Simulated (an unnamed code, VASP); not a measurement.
Two plane-wave programs on MgCdS4

```xyz
6
Lattice="4.4684 0.0000 0.0000 -2.2342 3.8697 0.0000 0.0000 0.0000 9.0292" Properties=species:S:1:pos:R:3 pbc="T T T"
Mg    0.0000    2.5798    0.0000
Cd    2.2342    1.2899    4.5146
S     2.2342    1.2899    7.9827
S     2.2342    1.2899    1.0465
S     0.0000    0.0000    0.0000
S     0.0000    0.0000    4.5146
```

Alike in both runs: functional PBE; k mesh 6 × 6 × 2; occupations gaussian, width 0.1 eV; no spin polarisation.

The unnamed code relaxed the structure, and its values are those at the end. VASP's run is a single point on that final structure, the one shown.

```csv
,VASP,unnamed code
version,VASP 6.6.1,unnamed code
potentials or method,"VASP PAW PBE potentials, release 64 (Mg_sv, Cd_sv_GW, S), cutoff 600 eV","scalar-relativistic, plane waves, PAW"
valence electrons in the cell,54,54
```

|  | VASP | unnamed code | unnamed code less VASP |
| --- | --- | --- | --- |
| gap on the k mesh at the Fermi level (eV) | none | none | - |
| rms of the force components (eV/Å) | 0.043 | 0.004 | -0.0386 |

A gap of «none» marks a metal or a gap that the smearing closes. With one functional, cell and mesh, what is left measures potentials, basis and numerics.

Noted on VASP's run: the cutoff is short for stress, so the pressure is rough.

A second look at the settings:

There is a fault in the input of the VASP run above. ENCUT = 600 eV leaves little margin over the default cutoff (ENMAX) of the Mg_sv potential. An incomplete basis shows most in the stress, where it acts as a false pressure (Pulay stress), and so also in a relaxed cell. The usual choice for stresses is about 1.3 times the largest ENMAX.

So the calculation was run again with this line in the INCAR, all else as before:

```
ENCUT = 650
```

|  | first run | second run |
| --- | --- | --- |
| pressure (GPa) | -0.19 | -0.13 |
| largest force on an atom (eV/Å) | 0.128 | 0.128 |

Here the changes are small in absolute terms, which could only be known by checking.

Both runs used VASP 6.6.1, the later one in a build with local bug fixes that don't change this comparison.

Command lines:

- VASP: `mpirun -np 1 vasp_std > vasp.out`
- unnamed code: `dft run input.yaml --threads 1 --pin off --max-ram 2560MiB --backend cpu --events-out ev --progress --plain --runs-dir out`
